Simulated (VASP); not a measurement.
# As5S (F-43m) in VASP: further runs, part 2 of 2

VASP 6.6.1.

**3. Single point, PBE**

This run uses another cell than the first one, of 24.89 Å³/atom, 1.237 times its volume.

INCAR reads:

```
SYSTEM = As5S
PREC     = Accurate       ! precision mode
ENCUT    = 520            ! plane-wave cutoff, eV
EDIFF    = 1E-7           ! SCF threshold, eV
ISMEAR   = 0              ! smearing method
SIGMA    = 0.1            ! smearing width, eV
LREAL    = .False.        ! projectors in reciprocal space
LASPH    = .True.         ! aspherical terms in the spheres
NELM     = 80             ! most SCF steps
ALGO     = Normal         ! electronic algorithm
ISIF     = 2              ! what is computed and relaxed
LWAVE    = .False.        ! write WAVECAR
LCHARG   = .True.         ! write CHGCAR
GGA      = PE             ! functional
LELF     = .True.         ! ELF
LVHAR    = .True.       
NBANDS   = 24             ! bands
```

KPOINTS reads:

```
Automatic mesh
0
Gamma
  4 4 4
  0 0 0
```

POSCAR reads:

```
As5S
1.0
    0.0000000000      4.2109804100      4.2109804100
    4.2109804100      0.0000000000      4.2109804100
    4.2109804100      4.2109804100      0.0000000000
As S
5 1
Direct
    0.2500000000      0.2500000000      0.2500000000
    0.1261565700      0.6246144800      0.6246144800
    0.6246144800      0.6246144800      0.6246144800
    0.6246144800      0.6246144800      0.1261565700
    0.6246144800      0.1261565700      0.6246144800
    0.0000000000      0.0000000000      0.0000000000
```

Potentials or basis: VASP PAW PBE potentials, release 64 (As, S).

Started as:

```sh
$ cat potpaw_PBE.64/As/POTCAR potpaw_PBE.64/S/POTCAR > POTCAR
$ mpirun -np 1 vasp_std > vasp.out
```

OUTCAR:

```text
SYSTEM = As5S
   PREC = Accurate
   ENCUT = 520
   EDIFF = 1E-7
   ISMEAR = 0
   LREAL = .False.
   LASPH = .True.
   NELM = 80
   ISIF = 2
   GGA = PE

 ion  position               nearest neighbor table
   1  0.250  0.250  0.250-
   2  0.126  0.625  0.625-
   3  0.625  0.625  0.625-
   4  0.625  0.625  0.126-
   5  0.625  0.126  0.625-
   6  0.000  0.000  0.000-

  LATTYP: Found a face centered cubic cell.
 ALAT       =     8.4219608200

  Lattice vectors:

 A1 = (   0.0000000000,   4.2109804100,   4.2109804100)
 A2 = (   4.2109804100,   0.0000000000,   4.2109804100)
 A3 = (   4.2109804100,   4.2109804100,   0.0000000000)

Analysis of symmetry for initial positions (statically):
=====================================================================
 Subroutine PRICEL returns:
 Original cell was already a primitive cell.

 Routine SETGRP: Setting up the symmetry group for a
 face centered cubic supercell.

 Subroutine GETGRP returns: Found 24 space group operations
 (whereof 24 operations were pure point group operations)
 out of a pool of 48 trial point group operations.

The static configuration has the point symmetry T_d .

Analysis of symmetry for dynamics (positions and initial velocities):
=====================================================================
 Subroutine PRICEL returns:
 Original cell was already a primitive cell.

 Routine SETGRP: Setting up the symmetry group for a
 face centered cubic supercell.

 Subroutine GETGRP returns: Found 24 space group operations
 (whereof 24 operations were pure point group operations)
 out of a pool of 48 trial point group operations.

[... 107 lines left out ...]
   EFERMI_NEDOS =   21; number of points for ismear=-14 and -15
   IALGO  =     38    algorithm
   IMIX   =      4    mixing-type and parameters
     AMIX     =   0.40;   BMIX     =  1.00
     AMIX_MAG =   1.60;   BMIX_MAG =  1.00
  volume/ion in A,a.u.               =      24.89       167.97
  Fermi-wavevector in a.u.,A,eV,Ry     =   0.969324  1.831756 12.783877  0.939588
  Thomas-Fermi vector in A             =   2.099367
   LORBIT       =      0    0 simple, 1 ext, 2 COOP (PROOUT), +10 PAW based schemes
   GGA     = PE    functional components
   LHFCALC =     F    Hartree Fock is set to
   AEXX    =    0.0000 exact exchange contribution
   IVDW    =     0    specifies the selected vdW correction
   LEPSILON=     F    determine dielectric tensor
   LRPA    =     F    only Hartree local field effects (RPA)
 non-spin polarized calculation
 Gauss-broadening in eV      SIGMA  =   0.10
  energy-cutoff  :      520.00
  volume of cell :      149.34
 maximum number of plane-waves:      4044
 NGX is ok and might be reduce to    48
   NGX = 23   NGY = 23   NGZ = 23

 number of electron      30.9999998 magnetization

 Free energy of the ion-electron system (eV)
  ---------------------------------------------------
  ext. energy  EPLUGINS =         0.00000000
  ---------------------------------------------------
  free energy    TOTEN  =       -22.07805208 eV

  energy without entropy =      -22.03341010  energy(sigma->0) =      -22.05573109

 E-fermi :   3.4331     XC(G=0):  -9.4926

 val. band max:        3.4099406571   @ k =   0.5000   0.2500   0.0000
 cond. band min:       3.4461615417   @ k =  -0.2500   0.2500   0.0000
 fundamental gap:      0.0362208846
 Fermi energy:         3.4330744260

 k-point     1 :       0.0000    0.0000    0.0000
  band No.  band energies     occupation
      1      -9.8462      2.00000
      2      -7.5927      2.00000
      3      -6.2967      2.00000
      4      -5.7557      2.00000
      5      -5.7557      2.00000
      6      -5.7557      2.00000
[... 205 lines left out ...]
     23       6.0156      0.00000
     24       6.0389      0.00000

------------------------ aborting loop because EDIFF is reached ----------------------------------------

  FORCE on cell =-STRESS in cart. coord.  units (eV):
  Direction    XX          YY          ZZ          XY          YZ          ZX
  --------------------------------------------------------------------------------------
  -------------------------------------------------------------------------------------
  Total       -9.5545985     -9.5545985     -9.5545985      0.0000000     -0.0000000      0.0000000
  in kB     -102.5046021   -102.5046021   -102.5046021      0.0000000     -0.0000000      0.0000000
  external PRESSURE =    -102.5046021 kB  Pullay stress =       0.0000000 kB

 VOLUME and BASIS-vectors are now :
 -----------------------------------------------------------------------------
  energy-cutoff  :      520.00
  volume of cell :      149.34
      direct lattice vectors                 reciprocal lattice vectors
     0.000000000  4.210980410  4.210980410    -0.118737195  0.118737195  0.118737195
     4.210980410  0.000000000  4.210980410     0.118737195 -0.118737195  0.118737195
     4.210980410  4.210980410  0.000000000     0.118737195  0.118737195 -0.118737195

 POSITION                                       TOTAL-FORCE (eV/Angst)
 -----------------------------------------------------------------------------------
      2.10549      2.10549      2.10549         0.000000      0.000000      0.000000
      5.26048      3.16148      3.16148         0.033135     -0.033135     -0.033135
      5.26048      5.26048      5.26048         0.033135      0.033135      0.033135
      3.16148      3.16148      5.26048        -0.033135     -0.033135      0.033135
      3.16148      5.26048      3.16148        -0.033135      0.033135     -0.033135
      0.00000      0.00000      0.00000         0.000000      0.000000      0.000000
 -----------------------------------------------------------------------------------
    total drift:                               -0.000017     -0.000017     -0.000017

  FREE ENERGIE OF THE ION-ELECTRON SYSTEM (eV)
  ---------------------------------------------------
  free  energy   TOTEN  =       -22.0780520822 eV

  energy  without entropy=      -22.0334100958  energy(sigma->0) =      -22.05573109
```

Wall time 28 s (1 thread of Intel Xeon Platinum 8559C (Emerald Rapids), shared host); peak memory 0.3 GiB.

Results:

```yaml
Free_energy: -22.0781 eV
Pressure: -10.3 GPa
Largest_force: 0.057 eV/Å
```

Forces in eV/Å, atoms in the order of the input:
```
As   0.000  0.000  0.000
As   0.033 -0.033 -0.033
As   0.033  0.033  0.033
As  -0.033 -0.033  0.033
As  -0.033  0.033 -0.033
S    0.000  0.000  0.000
```

**4. Relaxation of cell and atoms, PBE**

This run uses another cell than the first one, of 24.89 Å³/atom, 1.237 times its volume.

INCAR reads:

```
SYSTEM = As5S
  ALGO = Normal
  EDIFF = 1E-6
  EDIFFG = -0.04
  ENCUT = 600
  GGA = PE
  IBRION = 2
  ISIF = 3
  ISMEAR = 0
  LASPH = .TRUE.
  LCHARG = .FALSE.
  LREAL = .FALSE.
  LWAVE = .FALSE.
  NELM = 60
  NSW = 90
  PREC = Accurate
  SIGMA = 0.1
```

KPOINTS reads:

```
k-points
0
G
  4 4 4
  0 0 0
```

POSCAR is that of step 3.

Started as:

```sh
$ cat potpaw_PBE.64/As/POTCAR potpaw_PBE.64/S/POTCAR > POTCAR
$ mpirun -np 1 vasp_std > vasp.out
```

Wall time 2.1 min (1 thread of Intel Xeon Platinum 8559C (Emerald Rapids), shared host); peak memory 0.34 GiB.

The run converged. Its results:

| Property | Result |
| --- | --- |
| Free energy | -23.3202 eV |
| Relaxed volume | 20.13 Å³/atom |
| Relaxed cell | a = 5.548 Å, b = 5.548 Å, c = 5.548 Å, α = 60.00°, β = 60.00°, γ = 60.00° |
| Space group after relaxing (to 0.05 Å) | F-43m (No. 216) |
| Energy gained by relaxing | 207.0 meV/atom |
| Ionic steps | 11 |
| Pressure after relaxing | 0.1 GPa |
| Largest force after relaxing | 0.037 eV/Å |

Forces on the atoms (eV/Å):
```
As   0.000  0.000  0.000
As  -0.021  0.021  0.021
As  -0.021 -0.021 -0.021
As   0.021  0.021 -0.021
As   0.021 -0.021  0.021
S    0.000  0.000  0.000
```

Step by step:
```
step  energy change (eV)  largest force (eV/Å)  pressure (GPa)  volume (Å³)
   1              0.0000                0.0573          -10.25       149.34
   2             -1.1934                0.1383            0.89       117.50
   3             -1.1971                0.1413            0.05       118.82
   4             -1.1966                0.1419           -0.29       119.39
   5             -1.2009                0.1725           -0.27       119.34
   6             -1.2167                0.1949           -0.12       119.22
   7             -1.2378                0.0491            0.61       118.96
   8             -1.2381                0.0250            0.92       118.89
   9             -1.2384                0.0108            0.77       118.92
  10             -1.2411                0.0068            0.51       119.60
  11             -1.2423                0.0368            0.10       120.75
```

Final structure:
```yaml
crystal:
  lattice:
    - [0.00000, 3.92302, 3.92302]
    - [3.92302, 0.00000, 3.92302]
    - [3.92302, 3.92302, 0.00000]
  atoms:
    - { symbol: As, position: [0.25000, 0.25000, 0.25000] }
    - { symbol: As, position: [0.10549, 0.63150, 0.63150] }
    - { symbol: As, position: [0.63150, 0.63150, 0.63150] }
    - { symbol: As, position: [0.63150, 0.63150, 0.10549] }
    - { symbol: As, position: [0.63150, 0.10549, 0.63150] }
    - { symbol: S, position: [0.00000, 0.00000, 0.00000] }
```

Levels at points of the mesh, in eV from the Fermi level:
```tsv
k point	band 12	band 13	band 14	band 15	band 16	band 17	band 18	band 19
(0.00, 0.00, 0.00)	-2.88	-2.74	-2.74	-2.74	1.14	1.14	1.14	4.02
(0.50, 0.00, 0.00)	-2.35	-1.52	-1.52	-0.63	-0.23	0.96	0.96	0.97
(0.50, 0.50, 0.00)	-1.24	-1.24	-1.07	-0.87	-0.51	-0.17	-0.17	-0.12
```

Caveat: the volume moved by over 15 % at a fixed basis, so the end points are rough; the bands computed are all filled at some k points, so no gap is given.

**5. Summary**

| task | cell | cutoff (eV) | gap on the mesh (eV) | pressure (GPa) | largest force (eV/Å) |
| --- | --- | --- | --- | --- | --- |
| single point | a = 5.548 Å, angles 60.0°, 6 atoms | 520 | none | 0.1 | 0.05 |
| single point | a = 5.955 Å, angles 60.0°, 6 atoms | 520 | none | -10.3 | 0.06 |
| relaxation of cell and atoms | relaxed from a = 5.955 Å, angles 60.0°, 6 atoms | 600 | - | 0.1 | 0.04 |

Alike in all rows: level PBE; potentials or basis VASP PAW PBE potentials, release 64 (As, S); no spin polarisation; k mesh 4 × 4 × 4; smearing gaussian 0.1 eV.

Caveats: the volume moved by over 15 % at a fixed basis, so the end points are rough (some runs); the bands computed are all filled at some k points, so no gap is given (some runs).

Absolute energies hang on the potentials; compare differences alone.

Checking the settings:

The output of one of the VASP runs behind these results (As5S, PBE, 4×4×4 mesh) holds a warning:

```
Your highest band is occupied at some k-points! Unless you are
performing a calculation for an insulator or semiconductor, without
unoccupied bands, you have included TOO FEW BANDS!! Please increase
the parameter NBANDS in file INCAR to ensure that the highest band
is unoccupied at all k-points. It is always recommended to include
a few unoccupied bands to accelerate the convergence of
molecular-dynamics runs (even for insulators or semiconductors),
since the presence of unoccupied bands improves wavefunction
prediction and helps to suppress 'band-crossings'.
```

With 19 bands the highest one wasn't always empty. A run without an empty band can't tell whether further states should be occupied, and if they should, its results are off.

So the calculation was run again with this line in the INCAR, and nothing else changed:

```
NBANDS = 27
```

The warning no longer appears.

|  | first run | second run |
| --- | --- | --- |
| energy per atom, σ → 0 (eV) | -3.8850 | -3.8850 |
| relaxed volume per atom (Å³) | 20.13 | 20.10 |
| relaxed length of the first cell vector (Å) | 5.548 | 5.546 |

Here the values hardly move, which could only be known by checking.

Both runs used VASP 6.6.1, the later one in a build with local bug fixes. The second took 188 s on one core of an Intel Xeon 6975P-C, on a shared host.
